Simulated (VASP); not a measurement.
Crystal: ReTeOs3.

```
Re Te Os
1.0
     4.30625    0.00000    0.00000
     0.00000    4.30625    0.00000
     0.00000    0.00000    4.30625
Re Te Os
1 1 3
Cartesian
  2.1531 2.1531 2.1531
  0.0000 0.0000 0.0000
  2.1531 2.1531 0.0000
  0.0000 2.1531 2.1531
  2.1531 0.0000 2.1531
```

* Program: VASP 6.6.1
* Task: relaxation of cell and atoms
* Functional: PBE
* Potentials or basis: VASP PAW PBE potentials, release 64 (Re, Te, Os)
* Cutoff: 600 eV
* k mesh: 4 × 4 × 4
* Occupations: gaussian, width 0.1 eV
* Spin: no spin polarisation

At the start: pressure 85.8 GPa; volume 15.97 Å³/atom.

Question: How do energy, volume and symmetry change on relaxing?

Answer: Over 5 steps the energy falls by 1103.4 meV/atom and the volume is 21.23 Å³/atom (+32.9 %); space group Pm-3m (No. 221, to 0.05 Å).

Step by step:
| step | energy change (eV) | largest force (eV/Å) | pressure (GPa) | volume (Å³) |
| --- | --- | --- | --- | --- |
| 1 | 0.0000 | 0.0000 | 85.78 | 79.85 |
| 2 | 9.6505 | 0.0000 | -18.74 | 225.05 |
| 3 | -5.1771 | 0.0000 | -10.97 | 115.52 |
| 4 | -5.4762 | 0.0000 | -4.23 | 109.37 |
| 5 | -5.5171 | 0.0000 | 0.30 | 106.15 |

Final structure:
```
Re Te Os
1.0
     4.73488    0.00000    0.00000
     0.00000    4.73488    0.00000
     0.00000    0.00000    4.73488
Re Te Os
1 1 3
Direct
  0.50000 0.50000 0.50000
  0.00000 0.00000 0.00000
  0.50000 0.50000 0.00000
  0.00000 0.50000 0.50000
  0.50000 0.00000 0.50000
```

Caveat: the k points lie up to 0.33 Å⁻¹ apart in the final cell; the volume moved by over 15 % at a fixed basis, so the end points are rough.

Time and hardware: the PBE cell relaxation behind this (5 atoms in its input) needed 5.1 min of wall time on one MPI rank of Intel Xeon Platinum 8259CL (Skylake/Cascade Lake). The command was `mpirun -np 1 vasp_std > vasp.out`. The host was shared with other jobs, which can slow a run.

Refining the calculation:

There is a warning in the output of the VASP run above:

```
Your highest band is occupied at some k-points! Unless you are
performing a calculation for an insulator or semiconductor, without
unoccupied bands, you have included TOO FEW BANDS!! Please increase
the parameter NBANDS in file INCAR to ensure that the highest band
is unoccupied at all k-points. It is always recommended to include
a few unoccupied bands to accelerate the convergence of
molecular-dynamics runs (even for insulators or semiconductors),
since the presence of unoccupied bands improves wavefunction
prediction and helps to suppress 'band-crossings'.
```

With 22 bands the highest one wasn't always empty. A run without an empty band can't tell whether further states should be occupied, and if they should, its results are off.

So the calculation was run again with this line in the INCAR, and nothing else changed:

```
NBANDS = 31
```

The warning no longer appears.

|  | first run | second run |
| --- | --- | --- |
| relaxed volume per atom (Å³) | 21.23 | 21.23 |
| relaxed length of the first cell vector (Å) | 4.735 | 4.735 |

Here the values hardly move, which could only be known by checking.

Both runs used VASP 6.6.1, the later one in a build with local bug fixes. The second took 123 s on one core of an Intel Xeon 6975P-C, on a shared host.
